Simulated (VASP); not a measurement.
# ZrZn in VASP: a series of runs

Runs on ZrZn. Level: r2SCAN+D3(BJ). Tasks: single point.

Program: VASP 6.6.1. These are calculated values, not measurements. Logs are shortened: lines on timing, memory, paths and dates and some standing lists are left out, and cuts for length are marked.

## Step 1: The cell of the first run

The cell holds a slab with vacuum, 4 atoms: a = 3.336 Å, b = 3.336 Å, c = 11.004 Å, α = 90.00°, β = 90.00°, γ = 90.00°.

## Step 2: Single point, r2SCAN+D3(BJ)

The input, POSCAR:

```
ZrZn
1.0
    3.3360000000      0.0000000000      0.0000000000
    0.0000000000      3.3360000000      0.0000000000
    0.0000000000      0.0000000000     11.0040000000
Zr Zn
2 2
Direct
    0.5000000000      0.5000000000      0.4242093784
    0.5000000000      0.5000000000      0.7273718648
    0.0000000000      0.0000000000      0.2726281352
    0.0000000000      0.0000000000      0.5757906216
```

The input, INCAR.step1:

```
SYSTEM = ZrZn
PREC = Accurate ; ENCUT = 440
ISMEAR = 1 ; SIGMA = 0.15
LREAL = .FALSE. ; LASPH = .TRUE.
NELM = 120 ; LDIPOL = .TRUE.
IDIPOL = 3 ; DIPOL = 0.5 0.5 0.500
NBANDS = 32 ; GGA = PE
ALGO = Normal ; EDIFF = 1E-5
LWAVE = .TRUE. ; LCHARG = .FALSE.
GGA_COMPAT = .FALSE. ; NELMDL = -8
```

The input, INCAR.step2:

```
SYSTEM = ZrZn
PREC = Accurate ; ENCUT = 440
EDIFF = 1E-6 ; ISMEAR = 1
SIGMA = 0.15 ; LREAL = .FALSE.
LASPH = .TRUE. ; NELM = 120
ALGO = Normal ; ISIF = 2
LWAVE = .FALSE. ; LCHARG = .FALSE.
LDIPOL = .TRUE. ; IDIPOL = 3
DIPOL = 0.5 0.5 0.500 ; METAGGA = R2SCAN
LMIXTAU = .TRUE. ; IVDW = 12
VDW_S6 = 1.0 ; VDW_S8 = 0.78981345
VDW_A1 = 0.49484001 ; VDW_A2 = 5.73083694
NBANDS = 32 ; ISTART = 1
GGA_COMPAT = .FALSE.
```

The input, KPOINTS:

```
regular mesh
0
G
  5 5 1
  0 0 0
```

Potentials or basis: VASP PAW PBE potentials, release 64 (Zr_sv, Zn).

Launch:

```bash
$ cat potpaw_PBE.64/Zr_sv/POTCAR potpaw_PBE.64/Zn/POTCAR > POTCAR
$ cp INCAR.step1 INCAR
$ mpirun -np 1 vasp_std > vasp.out
$ cp INCAR.step2 INCAR
$ mpirun -np 1 vasp_std > vasp.out
```

OUTCAR:

```text
SYSTEM = ZrZn
   PREC = Accurate
   ENCUT = 440
   EDIFF = 1E-6
   ISMEAR = 1
   LREAL = .FALSE.
   LASPH = .TRUE.
   NELM = 120
   ISIF = 2
   METAGGA = R2SCAN
   IVDW = 12
   ISTART = 1
 IVDW          = 12

 ion  position               nearest neighbor table
   1  0.500  0.500  0.424-   3 2.89   4 2.89   3 2.89   4 2.89   3 2.89   4 2.89   3 2.89   4 2.89
                             2 3.34
   2  0.500  0.500  0.727-   4 2.89   4 2.89   4 2.89   4 2.89   1 3.34
   3  0.000  0.000  0.273-   1 2.89   1 2.89   1 2.89   1 2.89
   4  0.000  0.000  0.576-   1 2.89   2 2.89   1 2.89   2 2.89   1 2.89   2 2.89   1 2.89   2 2.89

  LATTYP: Found a simple tetragonal cell.
 ALAT       =     3.3360000000
 C/A-ratio  =     3.2985611511

  Lattice vectors:

 A1 = (   3.3360000000,   0.0000000000,   0.0000000000)
 A2 = (   0.0000000000,   3.3360000000,   0.0000000000)
 A3 = (   0.0000000000,   0.0000000000,  11.0040000000)

Analysis of symmetry for initial positions (statically):
=====================================================================
 Subroutine PRICEL returns:
 Original cell was already a primitive cell.

 Routine SETGRP: Setting up the symmetry group for a
 simple tetragonal supercell.

 Subroutine GETGRP returns: Found  8 space group operations
 (whereof  8 operations were pure point group operations)
 out of a pool of 16 trial point group operations.

The static configuration has the point symmetry C_4v.

Analysis of symmetry for dynamics (positions and initial velocities):
=====================================================================
 Subroutine PRICEL returns:
 Original cell was already a primitive cell.

 Routine SETGRP: Setting up the symmetry group for a
 simple tetragonal supercell.

 Subroutine GETGRP returns: Found  8 space group operations
 (whereof  8 operations were pure point group operations)
 out of a pool of 16 trial point group operations.

The dynamic configuration has the point symmetry C_4v.

 Subroutine INISYM returns: Found  8 space group operations
 (whereof  8 operations are pure point group operations),
 and found     1 'primitive' translations

----------------------------------------------------------------------------------------

                                     Primitive cell

  volume of cell :     122.4624

  direct lattice vectors                    reciprocal lattice vectors
     3.336000000  0.000000000  0.000000000     0.299760192  0.000000000  0.000000000
     0.000000000  3.336000000  0.000000000     0.000000000  0.299760192  0.000000000
     0.000000000  0.000000000 11.004000000     0.000000000  0.000000000  0.090876045

  length of vectors
     3.336000000  3.336000000 11.004000000     0.299760192  0.299760192  0.090876045

  position of ions in fractional coordinates (direct lattice)
     0.500000000  0.500000000  0.424209378
     0.500000000  0.500000000  0.727371865
     0.000000000  0.000000000  0.272628135
     0.000000000  0.000000000  0.575790622

  ion indices of the primitive-cell ions
   primitive index   ion index
                 1           1
                 2           2
                 3           3
                 4           4

----------------------------------------------------------------------------------------

 KPOINTS: regular mesh

Automatic generation of k-mesh.
 Grid dimensions read from file:
 generate k-points for:    5    5    1

 Generating k-lattice:

  Cartesian coordinates                     Fractional coordinates (reciprocal lattice)
     0.059952038  0.000000000  0.000000000     0.200000000  0.000000000  0.000000000
     0.000000000  0.059952038  0.000000000     0.000000000  0.200000000  0.000000000
     0.000000000  0.000000000  0.090876045     0.000000000  0.000000000  1.000000000

  Length of vectors
     0.059952038  0.059952038  0.090876045

  Shift w.r.t. Gamma in fractional coordinates (k-lattice)
     0.000000000  0.000000000  0.000000000

 Subroutine IBZKPT returns following result:
 ===========================================

 Found      6 irreducible k-points:

 Following reciprocal coordinates:
            Coordinates               Weight
  0.000000  0.000000  0.000000      1.000000
  0.200000  0.000000  0.000000      4.000000
  0.400000  0.000000  0.000000      4.000000
  0.200000  0.200000  0.000000      4.000000
  0.400000  0.200000  0.000000      8.000000
  0.400000  0.400000  0.000000      4.000000
   k-points           NKPTS =      6   k-points in BZ     NKDIM =      6   number of bands    NBANDS=     32
   number of dos      NEDOS =    301   number of ions     NIONS =      4
   total plane-waves  NPLWV =  46080
   dimension x,y,z NGX =    24 NGY =   24 NGZ =   80
   dimension x,y,z NGXF=    48 NGYF=   48 NGZF=  160
   ions per type =               2   2
   NGX,Y,Z   is equivalent  to a cutoff of  11.96, 11.96, 12.09 a.u.
   NGXF,Y,Z  is equivalent  to a cutoff of  23.92, 23.92, 24.17 a.u.
 SYSTEM =  ZrZn
   PREC   = accura    normal or accurate (medium, high low for compatibility)
   ISTART =      1    job   : 0-new  1-cont  2-samecut
   ICHARG =      0    charge: 1-file 2-atom 10-const
   ISPIN  =      1    spin polarized calculation?
   LNONCOLLINEAR =      F non collinear calculations
   LSORBIT =      F    spin-orbit coupling
   LASPH  =      T    aspherical Exc in radial PAW
   ENCUT  =  440.0 eV  32.34 Ry    5.69 a.u.   5.71  5.71 18.82*2*pi/ulx,y,z
   NELM   =    120;   NELMIN=  2; NELMDL=  0     # of ELM steps
   EDIFF  = 0.1E-05   stopping-criterion for ELM
   LREAL  =      F    real-space projection
   EDIFFG = 0.1E-04   stopping-criterion for IOM
   NSW    =      0    number of steps for IOM
   IBRION =     -1    ionic relax: 0-MD 1-quasi-New 2-CG
   NFREE  =      0    steps in history (QN), initial steepest desc. (CG)
   ISIF   =      2    stress and relaxation
   ISYM   =      2    0-nonsym 1-usesym 2-fastsym
   POTIM  = 0.5000    time-step for ionic-motion
   TEBEG  =    0.0;   TEEND  =   0.0 temperature during run
   PSTRESS=    0.0 pullay stress
   NELECT =      48.0000    total number of electrons
   NUPDOWN=      -1.0000    fix difference up-down
   EMIN   =  10.00;   EMAX   =-10.00  energy-range for DOS
   EFERMI =   0.00;   METHOD = LEGACY
   ISMEAR =     1;   SIGMA  =   0.15  broadening in eV -4-tet -1-fermi 0-gaus
   EFERMI_NEDOS =   21; number of points for ismear=-14 and -15
   IALGO  =     38    algorithm
   IMIX   =      4    mixing-type and parameters
     AMIX     =   0.40;   BMIX     =  1.00
     AMIX_MAG =   1.60;   BMIX_MAG =  1.00
  volume/ion in A,a.u.               =      30.62       206.60
  Fermi-wavevector in a.u.,A,eV,Ry     =   1.198085  2.264053 19.529912  1.435408
  Thomas-Fermi vector in A             =   2.333983
   LORBIT       =      0    0 simple, 1 ext, 2 COOP (PROOUT), +10 PAW based schemes
   METAGGA = R2SCAN    functional components
   LHFCALC =     F    Hartree Fock is set to
   AEXX    =    0.0000 exact exchange contribution
   IVDW    =    12    specifies the selected vdW correction
   LEPSILON=     F    determine dielectric tensor
   LRPA    =     F    only Hartree local field effects (RPA)
 non-spin polarized calculation
 Methfessel and Paxton  Order N= 1 SIGMA  =   0.15
  energy-cutoff  :      440.00
  volume of cell :      122.46
 maximum number of plane-waves:      2593
 NGX is ok and might be reduce to    24
   NGX = 11   NGY = 11   NGZ = 37

 number of electron      47.9999959 magnetization

 dipolmoment           0.000000      0.000000     -0.063766 electrons x Angstroem

 Free energy of the ion-electron system (eV)
  ---------------------------------------------------
  ext. energy  EPLUGINS =         0.00000000
  ---------------------------------------------------
  free energy    TOTEN  =       -61.73816266 eV

  energy without entropy =      -61.72685607  energy(sigma->0) =      -61.73439380

 E-fermi :   2.6671     XC(G=0):  -9.0738

 val. band max:        2.6638058041   @ k =   0.0000   0.0000   0.0000
 cond. band min:       2.6758468138   @ k =   0.4000   0.0000   0.0000
 fundamental gap:      0.0120410097
 Fermi energy:         2.6671250400

 k-point     1 :       0.0000    0.0000    0.0000
  band No.  band energies     occupation
      1     -48.4079      2.00000
      2     -47.9217      2.00000
      3     -25.8581      2.00000
      4     -25.4847      2.00000
      5     -25.4847      2.00000
      6     -25.3026      2.00000
[... 24 lines left out ...]
     31       6.3272      0.00000
     32       6.5418      0.00000

 k-point     2 :       0.2000    0.0000    0.0000
  band No.  band energies     occupation
      1     -48.3972      2.00000
      2     -47.9105      2.00000
      3     -25.8429      2.00000
      4     -25.6166      2.00000
      5     -25.4734      2.00000
      6     -25.2868      2.00000
[... 24 lines left out ...]
     31       5.9022      0.00000
     32       5.9179      0.00000

 k-point     3 :       0.4000    0.0000    0.0000
  band No.  band energies     occupation
      1     -48.3797      2.00000
      2     -47.8925      2.00000
      3     -25.8255      2.00000
      4     -25.8168      2.00000
      5     -25.4552      2.00000
      6     -25.4120      2.00000
[... 24 lines left out ...]
     31       5.3960     -0.00000
     32       5.9769      0.00000

 k-point     4 :       0.2000    0.2000    0.0000
  band No.  band energies     occupation
      1     -48.3865      2.00000
      2     -47.8996      2.00000
      3     -25.8283      2.00000
      4     -25.6077      2.00000
      5     -25.5991      2.00000
      6     -25.2716      2.00000
[... 24 lines left out ...]
     31       5.2140     -0.00000
     32       6.9297      0.00000

 k-point     5 :       0.4000    0.2000    0.0000
  band No.  band energies     occupation
      1     -48.3693      2.00000
      2     -47.8817      2.00000
      3     -25.8094      2.00000
      4     -25.8030      2.00000
      5     -25.5818      2.00000
      6     -25.3936      2.00000
[... 24 lines left out ...]
     31       5.6299     -0.00000
     32       6.5592      0.00000

 k-point     6 :       0.4000    0.4000    0.0000
  band No.  band energies     occupation
      1     -48.3523      2.00000
      2     -47.8641      2.00000
      3     -25.7858      2.00000
      4     -25.7798      2.00000
      5     -25.7795      2.00000
      6     -25.3654      2.00000
[... 24 lines left out ...]
     31       6.0865      0.00000
     32       7.1569      0.00000

------------------------ aborting loop because EDIFF is reached ----------------------------------------

 vacuum level on the upper side and lower side of the slab       (xc-potential included)        -2.971        -3.167

 Edisp (eV)   -0.58091

 E8    (eV) :    -0.2248

  FORCE on cell =-STRESS in cart. coord.  units (eV):
  Direction    XX          YY          ZZ          XY          YZ          ZX
  --------------------------------------------------------------------------------------
  -------------------------------------------------------------------------------------
  Total      -5.19160    -5.19160    -0.75501     0.00000     0.00000     0.00000
  in kB     -67.92181   -67.92181    -9.87777     0.00000     0.00000     0.00000
  external pressure =      -48.57 kB  Pullay stress =        0.00 kB

 VOLUME and BASIS-vectors are now :
 -----------------------------------------------------------------------------
  energy-cutoff  :      440.00
  volume of cell :      122.46
      direct lattice vectors                 reciprocal lattice vectors
     3.336000000  0.000000000  0.000000000     0.299760192  0.000000000  0.000000000
     0.000000000  3.336000000  0.000000000     0.000000000  0.299760192  0.000000000
     0.000000000  0.000000000 11.004000000     0.000000000  0.000000000  0.090876045

 POSITION                                       TOTAL-FORCE (eV/Angst)
 -----------------------------------------------------------------------------------
      1.66800      1.66800      4.66800         0.000000     -0.000000     -0.363012
      1.66800      1.66800      8.00400         0.000000      0.000000     -0.161860
      0.00000      0.00000      3.00000         0.000000      0.000000      0.199997
      0.00000      0.00000      6.33600        -0.000000      0.000000      0.324875
 -----------------------------------------------------------------------------------
    total drift:                                0.000000     -0.000000     -0.077574

  FREE ENERGIE OF THE ION-ELECTRON SYSTEM (eV)
  ---------------------------------------------------
  free  energy   TOTEN  =       -62.3190730388 eV

  energy  without entropy=      -62.3077664508  energy(sigma->0) =      -62.31530418

 vacuum level on the upper side and lower side of the slab         3.709         3.544
```

Wall time 91 s (1 thread of Intel Xeon (Emerald Rapids), shared host); peak memory 0.22 GiB.

What came out:

```yaml
Free_energy: -62.3191 eV
Largest_force: 0.363 eV/Å
Band_gap_on_the_k_mesh: zero (bands 24 and 25 overlap by 0.12 eV)
Dispersion_energy_per_atom: -0.145 eV
```

Forces on the atoms (eV/Å):
```
Zr   0.000  0.000 -0.363
Zr   0.000  0.000 -0.162
Zn   0.000  0.000  0.200
Zn   0.000  0.000  0.325
```

Caveat: the k points lie up to 0.38 Å⁻¹ apart; three body term missing; the PAW data sets were made with another functional, which shifts forces and pressure a little.

## Step 3: Single point, r2SCAN+D3(BJ)

This run uses another cell than the first one.

The input, POSCAR:

```
ZrZn
1.0
    3.3360000000      0.0000000000      0.0000000000
    0.0000000000      3.3360000000      0.0000000000
    0.0000000000      0.0000000000     21.0040000000
Zr Zn
2 2
Direct
    0.5000000000      0.5000000000      0.4602932775
    0.5000000000      0.5000000000      0.6191201676
    0.0000000000      0.0000000000      0.3808798324
    0.0000000000      0.0000000000      0.5397067225
```

The input, INCAR.step1:

```
  ALGO = Normal
  DIPOL = 0.5 0.5 0.500
  EDIFF = 1E-5
  ENCUT = 440
  GGA = PE
  GGA_COMPAT = F
  IDIPOL = 3
  ISMEAR = 1
  LASPH = T
  LCHARG = F
  LDIPOL = T
  LREAL = F
  LWAVE = T
  NBANDS = 32
  NELM = 120
  NELMDL = -8
  PREC = Accurate
  SIGMA = 0.15
```

The input, INCAR.step2:

```
  ALGO = Normal
  DIPOL = 0.5 0.5 0.500
  EDIFF = 1E-6
  ENCUT = 440
  GGA_COMPAT = F
  IDIPOL = 3
  ISIF = 2
  ISMEAR = 1
  ISTART = 1
  IVDW = 12
  LASPH = T
  LCHARG = F
  LDIPOL = T
  LMIXTAU = T
  LREAL = F
  LWAVE = F
  METAGGA = R2SCAN
  NBANDS = 32
  NELM = 120
  PREC = Accurate
  SIGMA = 0.15
  VDW_A1 = 0.49484001
  VDW_A2 = 5.73083694
  VDW_S6 = 1.0
  VDW_S8 = 0.78981345
```

The input, KPOINTS:

```
k-points
0
Gamma
  5 5 1
```

Potentials or basis: VASP PAW PBE potentials, release 64 (Zr_sv, Zn).

Launch:

```bash
$ cat potpaw_PBE.64/Zr_sv/POTCAR potpaw_PBE.64/Zn/POTCAR > POTCAR
$ cp INCAR.step1 INCAR
$ mpirun -np 1 vasp_std > vasp.out
$ cp INCAR.step2 INCAR
$ mpirun -np 1 vasp_std > vasp.out
```

It took 7 min on 1 thread of Intel Xeon 8481C, shared host; peak memory 0.31 GiB.

Results (log left out):

```yaml
Free_energy: -62.2785 eV
Largest_force: 0.367 eV/Å
Band_gap_on_the_k_mesh: zero (bands 24 and 25 overlap by 0.13 eV)
Dispersion_energy_per_atom: -0.130 eV
```

Forces in eV/Å, atoms in the order of the input:
```
Zr   0.000  0.000 -0.367
Zr   0.000  0.000 -0.138
Zn   0.000  0.000  0.198
Zn   0.000  0.000  0.307
```

Levels at points of the mesh, in eV from the Fermi level:
```
           k point  band 20  band 21  band 22  band 23  band 24  band 25  band 26  band 27  band 28  band 29
(0.00, 0.00, 0.00)    -5.44    -2.92    -1.07    -0.92    -0.67     0.00     1.48     1.48     2.66     2.94
```

Caveat: the k points lie up to 0.38 Å⁻¹ apart; three body term missing; the PAW data sets were made with another functional, which shifts forces and pressure a little.

The gap in the log of VASP goes by the Fermi energy; the results here count the filled bands.

In VASP's log, the TOTEN of an electronic step leaves out the dispersion correction, which the final TOTEN includes.

Checking the settings:

The output of one of the VASP runs behind these results (ZrZn, r2SCAN+D3(BJ), 5×5×1 mesh) holds a warning:

```
The minimum charge density times volume of the cell along the axis
of the dipole correction is larger 1E-1, which could mean that your
workfunction is not accurate as there is no field free region in
your cell. Please consider either increasing the size of your cell
along the dipole correction (vacuum dimension) or perhaps
increasing the precision of your calculation.
```

The vacuum is too thin. The density hasn't died away where the dipole correction puts its step in the potential, so the correction isn't reliable.

The run was repeated with 8 Å more vacuum around the slab, and nothing else changed.

The warning no longer appears.

|  | first run | second run |
| --- | --- | --- |
| dipole moment along the normal (e·Å) | -0.064 | -0.020 |
| energy per atom, σ → 0 (eV) | -15.5788 | -15.5690 |
| largest force on an atom (eV/Å) | 0.363 | 0.363 |

With the change the energy per atom rises by 0.0098 eV and the dipole moment rises by 0.044 e·Å. As far as this setting goes, the second run's values are the better ones. The other settings are as before, and weren't tested. The second run is a new one, and none of those above.

Both runs used VASP 6.6.1, the later one in a build with local bug fixes that don't change this comparison. The second took 5.5 min on one core of an Intel Xeon Platinum 8375C, on a shared host.
